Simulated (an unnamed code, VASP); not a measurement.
# Cross-check of LaBi between VASP and the unnamed code, part 2 of 2

One calculation is typed for both programs; each brings its own data sets. How far apart do they land? The cell is taken from a series of runs on this material, whose earlier steps may have relaxed, scaled, displaced or heated it; both programs get it as it stands.

VASP 6.6.1 and the unnamed code.

So far: Starting point; VASP: G0W0 gap, HSE06.

## (3) the unnamed code: G0W0 gap, HSE06

Level of this step: the unnamed code beside VASP: G0W0 on Kohn-Sham DFT, plane waves, HSE06 (unnamed code).

The unnamed code runs on its default PAW (the set named soft_2) files.

The same cell, functional and mesh now go to the unnamed code, which takes its cutoff from its data sets.

File input.yaml:

```yaml
crystal:
  lattice:
    - [5.4052815204, 0.0, 0.0]
    - [-2.7026407602, 4.6811111113, 0.0]
    - [0.0, 0.0, 23.2]
  atoms:
    - { symbol: La, position: [0.3333333333, 0.6666666667, 0.4995783289] }
    - { symbol: Bi, position: [0.6666666667, 0.3333333333, 0.5004216711] }
  periodic: [true, true, false]
kpoints:
  mp_grid: { grid: [3, 3, 1] }
hamiltonian:
  xc: hse06
scf:
  occupations: { method: fixed }
gw:
  n_empty_bands: 362
  ecut_chi: 42.0
  qp_bands: [v2, c2]
  qp_kpoints: band_edges
  screening: { model: contour_deformation }
```

On the command line:

```bash
> dft run input.yaml --threads 4 --pin off --max-ram 13824MiB --backend cpu --events-out ev --progress --plain --runs-dir out
```

Numbers of over 12 decimals in the logs are rounded to 6 here.

The program printed:

```text
Engine: dft, aarch64-unknown-linux-gnu
Pseudopotentials: kind: paw
Pseudopotential: La, paw, valence charge 11, recommended cutoff 420 eV (normal), La.paw
Pseudopotential: Bi, paw, valence charge 15, recommended cutoff 420 eV (normal), Bi.paw
Functional definition: HSE06
  parameter a = 0.25
  parameter omega = 0.11/bohr
  exchange = pbe_x - a*pbe_x_sr(omega) + a*exact_x_sr(omega)
  correlation = pbe_c
davidson cushion auto → on  (no smearing: the cushion is to keep the highest requested band from converging to the state above it; pin scf.eigensolver.cushion to override)
Crystal: 2 atoms, lattice volume = 587.023 Å³
Basis set: ecut = 420 eV, 11447 PW (Γ)
Bands: 17, of which v1, the nominal top of the filled ones, is band 13 counted from 1 (12 counted from 0)
Symmetry: 6 space group operations
Space group: P3m1 (ITA 156), of the structure as read, at distance tolerance 8.4e-5 Å
k-points: 3 of 9 (time reversal used)
Non-local potential: La, projectors of the file, l = 0: 3, l = 1: 2, l = 2: 2, l = 3: 3
Non-local potential: Bi, projectors of the file, l = 0: 2, l = 1: 2, l = 2: 2, l = 3: 2
PAW form: soft (Blöchl's): semilocal exchange-correlation on the pseudo side does not see the compensation charge
PAW frozen core: La, regenerated for the run's functional, and the local potential with it (the file was generated under x = pbe(κ = 0.804, μ = 0.219515), c = pbe(β = 0.066725))
PAW frozen core: Bi, regenerated for the run's functional, and the local potential with it (the file was generated under x = pbe(κ = 0.804, μ = 0.219515), c = pbe(β = 0.066725))
PAW one-centre angular grid: La, 590 points (default); XC on 64 Gauss nodes
PAW one-centre angular grid: Bi, 590 points (default); XC on 64 Gauss nodes
Initial density: superposition of atomic densities (neutral atoms: chi_scale 0, normalization atom), corrected by the library's trained network
Initial wavefunctions: pseudopotential atomic-orbital guess
Functional: x = pbe(κ = 0.804, μ = 0.219515), c = pbe(β = 0.066725), warm-up for x = pbe(κ = 0.804, μ = 0.219515) + 0.25 (exact − pbe) at short range (hse, ω = 0.207870 Å⁻¹), c = pbe(β = 0.066725); HSE06 as pw.x's `hse` composes it (authors' and Libxc's form: `xc: wpbeh`)
SCF iter   1: F=—  HF=-18646.606209 eV  |F-HF|=—  |Δ(HF+E_count)|=         —  Δρ=1.32e-3  dr2=2.03e-2  ethr=1.77e-3  ⟨swp⟩=7.3  Hψ=255  notcnv=0
preconditioner: auto → none  [insulator: Δε(μ)=1.331 eV  Ē_g=2.399 eV  n_scr=52 (ndim 8)  ℏωp=3.8 eV  f_vac=0.768]
SCF iter   2: F=—  HF=-18646.610740 eV  |F-HF|=—  |Δ(HF+E_count)|=   4.53e-3  Δρ=8.93e-4  dr2=9.28e-3  ethr=7.81e-5  ⟨swp⟩=7.3  Hψ=208  notcnv=0  defer=1
iter 3 solved again at ethr=3.44e-6 eV; its pass at ethr=3.57e-5 eV (dr2=8.94e-4 eV) is discarded
SCF iter   3: F=—  HF=-18646.609353 eV  |F-HF|=—  |Δ(HF+E_count)|=   1.39e-3  Δρ=3.49e-4  dr2=9.22e-4  ethr=3.44e-6  ⟨swp⟩=5.3  Hψ=308  notcnv=0  defer=2
SCF iter   4: F=—  HF=-18646.610080 eV  |F-HF|=—  |Δ(HF+E_count)|=   7.27e-4  Δρ=1.16e-4  dr2=4.09e-4  ethr=3.44e-6  ⟨swp⟩=6.7  Hψ=160  notcnv=0  defer=1
SCF iter   5: F=-18646.610098 eV  HF=-18646.610077 eV  |F-HF|=2.14e-5  |Δ(HF+E_count)|=   3.66e-6  Δρ=5.86e-5  dr2=2.66e-5  ethr=1.57e-6  ⟨swp⟩=6.0  Hψ=151  notcnv=0
SCF 1 stopped early in 5 iterations: F = -18646.610098 eV  dr2 = 2.66e-5
  greatest PAW one-centre occupation: 0.986 electrons in one spin orbital (limit 2), on the Bi atom at site 1 (counted from 0), in its partial waves of l = 2
Initial density: handed on by an earlier stage of this run
Initial wavefunctions: those handed on with the density
Functional: x = pbe(κ = 0.804, μ = 0.219515) + 0.25 (exact − pbe) at short range (hse, ω = 0.207870 Å⁻¹), c = pbe(β = 0.066725); HSE06 as pw.x's `hse` composes it (authors' and Libxc's form: `xc: wpbeh`)
Exchange kernel: α = 0.2500, screened, ω = 0.2079 Å⁻¹, Wigner–Seitz truncation, v(0) = 1036.8599 eV·Å³, q-mesh 3×3×1, nearest image of the exchange supercell L = 16.22 Å, pair-density grid 25×25×108, without the augmentation charges, whose exchange is taken in its separable form by FFT convolution over the k-point mesh (sized by the pseudopotential files, 32×32×160 at the most)
Frozen-core exchange: fock
SCF iter   1: F=—  HF=-18655.145629 eV  |F-HF|=—  |Δ(HF+E_count)|=         —  Δρ=2.93e-3  dr2=1.42e-1  ethr=1.02e-6  ⟨swp⟩=20.0  Hψ=465  notcnv=7
preconditioner: auto → none  [insulator: Δε(μ)=2.093 eV  Ē_g=4.258 eV  n_scr=52 (ndim 8)  ℏωp=3.8 eV  f_vac=0.767]
SCF iter   2: F=—  HF=-18655.095890 eV  |F-HF|=—  |Δ(HF+E_count)|=   4.97e-2  Δρ=8.84e-4  dr2=1.04e-2  ethr=1.02e-6  ⟨swp⟩=15.3  Hψ=389  notcnv=0  defer=6
SCF iter   3: F=—  HF=-18655.115061 eV  |F-HF|=—  |Δ(HF+E_count)|=   1.92e-2  Δρ=6.17e-4  dr2=1.92e-3  ethr=1.02e-6  ⟨swp⟩=11.3  Hψ=300  notcnv=0  defer=6
SCF iter   4: F=—  HF=-18655.114554 eV  |F-HF|=—  |Δ(HF+E_count)|=   5.07e-4  Δρ=2.86e-4  dr2=2.73e-4  ethr=1.02e-6  ⟨swp⟩=7.7  Hψ=209  notcnv=0  defer=3
SCF iter   5: F=—  HF=-18655.114629 eV  |F-HF|=—  |Δ(HF+E_count)|=   7.52e-5  Δρ=6.63e-5  dr2=3.31e-4  ethr=8.14e-7  ⟨swp⟩=5.7  Hψ=169  notcnv=0  defer=3
SCF iter   6: F=—  HF=-18655.114572 eV  |F-HF|=—  |Δ(HF+E_count)|=   5.78e-5  Δρ=1.90e-5  dr2=1.92e-4  ethr=8.14e-7  ⟨swp⟩=6.0  Hψ=158  notcnv=0  defer=1
SCF iter   7: F=—  HF=-18655.116519 eV  |F-HF|=—  |Δ(HF+E_count)|=   1.95e-3  Δρ=1.50e-4  dr2=4.44e-4  ethr=2.39e-8  ⟨swp⟩=10.3  Hψ=307  notcnv=0  defer=8
SCF iter   8: F=-18655.116359 eV  HF=-18655.116363 eV  |F-HF|=3.49e-6  |Δ(HF+E_count)|=   1.56e-4  Δρ=2.56e-5  dr2=8.31e-6  ethr=2.39e-8  ⟨swp⟩=10.3  Hψ=307  notcnv=0  defer=3
SCF 2 stopped early in 8 iterations: F = -18655.116359 eV  dr2 = 8.31e-6
hybrid outer 1: dexx = +2.765e-2 eV, tail = 1.07e-4 eV
Exchange kernel: α = 0.2500, screened, ω = 0.2079 Å⁻¹, Wigner–Seitz truncation, v(0) = 1036.8599 eV·Å³, q-mesh 3×3×1, nearest image of the exchange supercell L = 16.22 Å, pair-density grid 25×25×108, without the augmentation charges, whose exchange is taken in its separable form by FFT convolution over the k-point mesh (sized by the pseudopotential files, 32×32×160 at the most)
Frozen-core exchange: fock
SCF iter   1: F=—  HF=-18655.115285 eV  |F-HF|=—  |Δ(HF+E_count)|=         —  Δρ=1.75e-5  dr2=4.26e-6  ethr=2.06e-6  ⟨swp⟩=9.3  Hψ=175  notcnv=0
preconditioner: auto → none  [insulator: Δε(μ)=1.984 eV  Ē_g=3.480 eV  n_scr=52 (ndim 8)  ℏωp=3.8 eV  f_vac=0.767]
iter 2 solved again at ethr=1.41e-9 eV; its pass at ethr=1.51e-8 eV (dr2=3.68e-7 eV) is discarded
SCF iter   2: F=—  HF=-18655.115288 eV  |F-HF|=—  |Δ(HF+E_count)|=   2.43e-6  Δρ=8.29e-6  dr2=8.18e-7  ethr=1.41e-9  ⟨swp⟩=4.3  Hψ=343  notcnv=0  defer=3
SCF iter   3: F=-18655.115290 eV  HF=-18655.115290 eV  |F-HF|=3.30e-8  |Δ(HF+E_count)|=   2.29e-6  Δρ=2.29e-6  dr2=6.04e-8  ethr=1.41e-9  ⟨swp⟩=6.7  Hψ=201  notcnv=0  defer=9
SCF 3 converged in 3 iterations: F = -18655.115290 eV  dr2 = 6.04e-8
hybrid outer 2: dexx = +2.925e-6 eV, tail = 1.49e-7 eV, Δε = 3.57e-3 eV (about 2.12e-4 eV left of the loop's levels)
NSCF: frozen V_eff on 3 k-points
Exchange-term sweep: 0 of 3 (spin, k) points
Exchange-term sweep: 1 of 3 (spin, k) points
Exchange-term sweep: 2 of 3 (spin, k) points
Exchange-term sweep: 3 of 3 (spin, k) points
G₀W₀ screening: q 1/3
[... further progress lines ...]
NSCF: frozen V_eff on 1 k-points
hybrid SCF converged: 2 outer / 11 inner (+5 warm-up), last move |dexx| = 2.92e-6 eV, tail = 1.49e-7 eV
Stability not checked: this state was not tested for a lower state beside it, because the functional holds exact exchange (a hybrid, or Hartree-Fock), whose exchange loop this test does not read (fock_operator; see scf.lower_state_search)
Free energy (F): -18655.115290 eV
Frozen-core exchange: fock
Harris-Foulkes:  -18655.115290 eV  (|F-HF|=3.30e-8)
Internal energy: -18655.115290 eV  (E = F + TS)
E sigma→0 (E₀):  -18655.115290 eV
Fermi energy:    -4.488802 eV
--- Per-component energies (eV) ---
  E_band       = -544.646499
  E_kinetic    = 492.282372
  E_local      = -14616.293801  (includes V_loc(G=0)·N_el)
  E_nonlocal   = 652.107161
  E_hartree    = 6803.519242
  E_xc         = -231.886452
  E_vxc        = -230.663732  (∫ρ·V_xc dr)
  E_exx        = -56.505697  (= α·E_x^exact, valence–valence)
  E_paw        = -16088.366207  (= ΣΔE_a)
  E_vpaw       = -336.095948  (= ΣTr[D̂ρ^β])
  E_aug_tail   = -0.000435  (compensation charges beyond the density's cutoff)
  E_ewald      = 4390.047138
  E_core_change = -0.018611  (= ΣΔE_core)
  E_smearing   = -0.000000  (= −TS)
  E_closure    = 0.000000  (closes the sum)
  Σ components = -18655.115290   (vs F -18655.115290, Δ=3.64e-12)
--- Band table (eV) ---
  k-point 0: bands = [... 9 lower, -14.3531, -5.5411, -5.5411, -4.4888, -2.5059, -1.6164]
  k-point 1: bands = [... 9 lower, -14.0354, -5.7498, -4.7919, -4.7435, -2.0482, -1.7772]
  k-point 2: bands = [... 9 lower, -13.8723, -5.5197, -4.8070, -4.4935, -2.3624, -2.2855]
  the weakly bound empty levels are not read free of the cell's end (exact_exchange)
  guard bands above this table: 2 of the run's 17 bands. The solve was not asked for them (output.publish_guard_bands: true or output.eigenvalues: true publishes all)
--- G₀W₀: contour deformation, 6 samples at zero and on the imaginary axis and 1 off it, 9 q-points, 362 empty bands' worth ---
  eigenvalues of the whole cell's RPA ε∞ on this k-mesh (on a slab, of 1 + 4πα/V) = 1.1494, 2.0570, 2.0570; static W/v taken at q = 0 is 0.656081
  gw.qp_kpoints: band_edges: 3 of 3 stored k-points solved, in 1 pass; an edge of the gap read off the rows below is read off those points alone
    ik  band        ε_KS         Σx   Σc(E_QP)       V_xc       Z   E_QP_lin       E_QP  E_QP is
     0    12     -5.5411   -14.3203     1.2981   -12.7678  0.7213    -5.7980    -5.7955  root
     0    13     -4.4888   -11.3458     0.8242    -9.9952  0.7595    -5.0232    -5.0151  root
     0    14     -2.5059    -3.2834    -2.7820    -6.4111  0.7764    -2.1562    -2.1602  root
     0    15     -1.6164    -6.8713    -3.8021   -11.3205  0.7158    -0.9498    -0.9693  root
     1    12     -4.7919   -14.5459     1.0003   -13.3117  0.7444    -5.0274    -5.0259  root
     1    13     -4.7435   -11.7301     0.7530   -10.4882  0.7460    -5.2398    -5.2323  root
     1    14     -2.0482    -4.1893    -3.2821    -7.9035  0.7479    -1.6085    -1.6162  root
     1    15     -1.7772    -6.6933    -3.6267   -10.9636  0.7236    -1.1158    -1.1336  root
     2    12     -4.8070   -11.9852     0.7529   -10.7636  0.7415    -5.2827    -5.2756  root
     2    13     -4.4935   -13.5415     1.0612   -12.0979  0.7594    -4.8800    -4.8759  root
     2    14     -2.3624    -7.7071    -2.9011   -11.3581  0.7515    -1.5953    -1.6125  root
     2    15     -2.2855    -5.8690    -3.1401    -9.5900  0.7462    -1.6929    -1.7046  root
```

The job ended after 5.6 min (4 threads of Arm Neoverse V1, shared host; peak memory 2.5 GiB).

Reading the cycles: dr2 is the Hartree energy of the density residual (eV), the measure of convergence; HF is the Harris–Foulkes estimate of the energy, which meets the free energy F at convergence.

## (4) Comparison

Known differences besides the potentials themselves: exact exchange at q = 0 is treated differently, which shows on coarse meshes; VASP keeps PBE cores, the unnamed code makes them for the functional; fixed occupations in the unnamed code, narrow Gaussian smearing in VASP; the unnamed code cuts the interaction across the vacuum, VASP repeats the sheet without a dipole correction; the data sets hold 26 valence electrons in the unnamed code (on its default PAW (the set named soft_2) files) and 28 in VASP; the cutoff is 420 eV in the unnamed code and 330 eV in VASP; the unnamed code integrates over frequency by contour deformation, VASP on a grid of NOMEGA points; the unnamed code's G0W0 levels solve the quasiparticle equation, VASP's are linearised. Total energies have different zeros and are not compared.

Compared:

| quantity | unnamed code | VASP | difference |
| --- | --- | --- | --- |
| G0W0 gap on the mesh (eV) | 2.72 | 3.98 | -1.27 |
| Kohn-Sham gap under it (eV) | 1.98 | 2.00 | -0.02 |

VASP's log warns that its frequency grid doesn't suit quasiparticle energies on this mesh. Where the cell holds vacuum, a pressure given here is an average over it and none of the material.

## (5) Outcome

```json
{"difference in G0W0 gap on the mesh (G0W0 gap, HSE06)": "-1.3 eV"}
```

The difference in G0W0 gap on the mesh is -1.3 eV (G0W0 gap, HSE06). The data sets hold unlike numbers of valence electrons (26 in the unnamed code and 28 in VASP), so part of the differences may come from the potentials. What causes the difference of the G0W0 gap, HSE06 pair stays open here. Such differences can come from data sets, numerical settings and the points named under the comparisons, not from the functional's error against experiment.

## A fault in the set-up: too few frequencies

The main run discussed here is from an earlier part, so its input isn't shown above.

The log of VASP's G0W0 run flags a fault:

```text
 -----------------------------------------------------------------------------
|                                                                             |
|           W    W    AA    RRRRR   N    N  II  N    N   GGGG   !!!           |
|           W    W   A  A   R    R  NN   N  II  NN   N  G    G  !!!           |
|           W    W  A    A  R    R  N N  N  II  N N  N  G       !!!           |
|           W WW W  AAAAAA  RRRRR   N  N N  II  N  N N  G  GGG   !            |
|           WW  WW  A    A  R   R   N   NN  II  N   NN  G    G                |
|           W    W  A    A  R    R  N    N  II  N    N   GGGG   !!!           |
|                                                                             |
|     Automatic setting of frequency mesh for GW failed. Frequency mesh       |
|     properly not suitable for determining QP energies. Consider             |
|     increasing number of kpoints.                                           |
|                                                                             |
 -----------------------------------------------------------------------------
```

The input set NOMEGA = 64 and nothing else about the grid, which reaches 221 eV with a spacing of 1.55 eV near 10 eV. Its first step, 1.61 eV, is too large beside a starting gap of 2.00 eV. The warning suggests more k points, but the grid itself can be refined on the same mesh. Unless CSHIFT is set, fewer frequencies also mean a wider broadening of the response, and a wide broadening shifts the quasiparticle levels.

The rerun takes more frequencies, sets the end of the grid's dense part (OMEGAMAX), and fixes CSHIFT so that grid and broadening can be tested one at a time. After a fresh ground state and empty bands, the GW step runs with these changes:

```diff
-NOMEGA = 64
+NOMEGA = 384
+MAXMEM = 1400
+OMEGAMAX = 30
+CSHIFT = 0.2
```

MAXMEM only caps each rank's memory. Started by `mpirun -np 8 vasp_std`, it gives these band edges in OUTCAR:

```text
 k-point   3 :       0.3333    0.3333    0.0000
  band No.  KS-energies  QP-energies   sigma(KS)   V_xc(KS)     V^pw_x(r,r')   Z            occupation Imag(sigma)
    ...
     14      -3.3322      -3.8892     -10.9541     -10.2482     -11.6858       0.7891       2.0000       0.0257
    ...
 k-point   1 :       0.0000    0.0000    0.0000
  band No.  KS-energies  QP-energies   sigma(KS)   V_xc(KS)     V^pw_x(r,r')   Z            occupation Imag(sigma)
    ...
     15      -1.3235      -0.8271      -4.7768      -5.4039      -2.2406       0.7915       0.0000      -0.0484
```

The series that tests it:

| run | NOMEGA | OMEGAMAX (eV) | CSHIFT (eV) | spacing near 10 eV (eV) | grid warning | gap (eV) |
| --- | --- | --- | --- | --- | --- | --- |
| first run | 64 | default | default | 1.55 | yes | 3.983 |
| the same again | 64 | default | default | 1.55 | yes | 3.983 |
| test | 192 | 30 | 0.4 | 0.30 | no | 3.091 |
| test | 192 | 30 | 0.2 | 0.30 | no | 3.059 |
| rerun | 384 | 30 | 0.2 | 0.15 | no | 3.062 |

Doubling the grid from 192 to 384 points moves the gap by 3 meV, and the warning is gone. Halving the broadening from 0.4 to 0.2 eV moves it by 32 meV. The rerun is thus converged in the frequency integration to about 0.03 eV. The first run was on 1 × NVIDIA H100 80GB HBM3 (shared with other runs) with 1 MPI rank × 3 threads of AMD EPYC 7R13 (Zen 3), shared host. The new runs used another build of VASP 6.6.1, on 8 MPI ranks of AMD EPYC (Zen 3) in a virtual machine, shared host.

The quasiparticle gap on this mesh is 3.06 eV, not 3.98 eV: the first grid put it 0.92 eV (30 %) too high. The GW correction to the starting gap is +1.06 eV in place of +1.98 eV. Any other number that rests on VASP's first quasiparticle levels is still that of the coarse grid. Convergence in the bands, the response cutoff and the k mesh is a separate matter, which this test doesn't settle.

Beside the unnamed code, whose run is unchanged:

| quantity (eV) | unnamed code | VASP, first | VASP, rerun | difference, first | difference, rerun |
| --- | --- | --- | --- | --- | --- |
| G0W0 gap | 2.72 | 3.98 | 3.06 | -1.27 | -0.35 |

The two programs' G0W0 gaps were 1.27 eV apart, and now are 0.35 eV apart. Most of the first difference came from VASP's frequency grid.

[Lines on the potential files, build, host, timing and source positions are cut from VASP's logs without a mark.]

[Logs are printed without paths, hosts, clocks, repeated set-up lines and the standing remarks that a program may print on its own settings, such as how far it seeks lower states.]

[Hosts, paths, dates, database ids (printed as entryN), source tags and the programs' standing remarks are cut or masked in the printed files.]

[VASP runs that did not converge can be left out without a line of their own.]
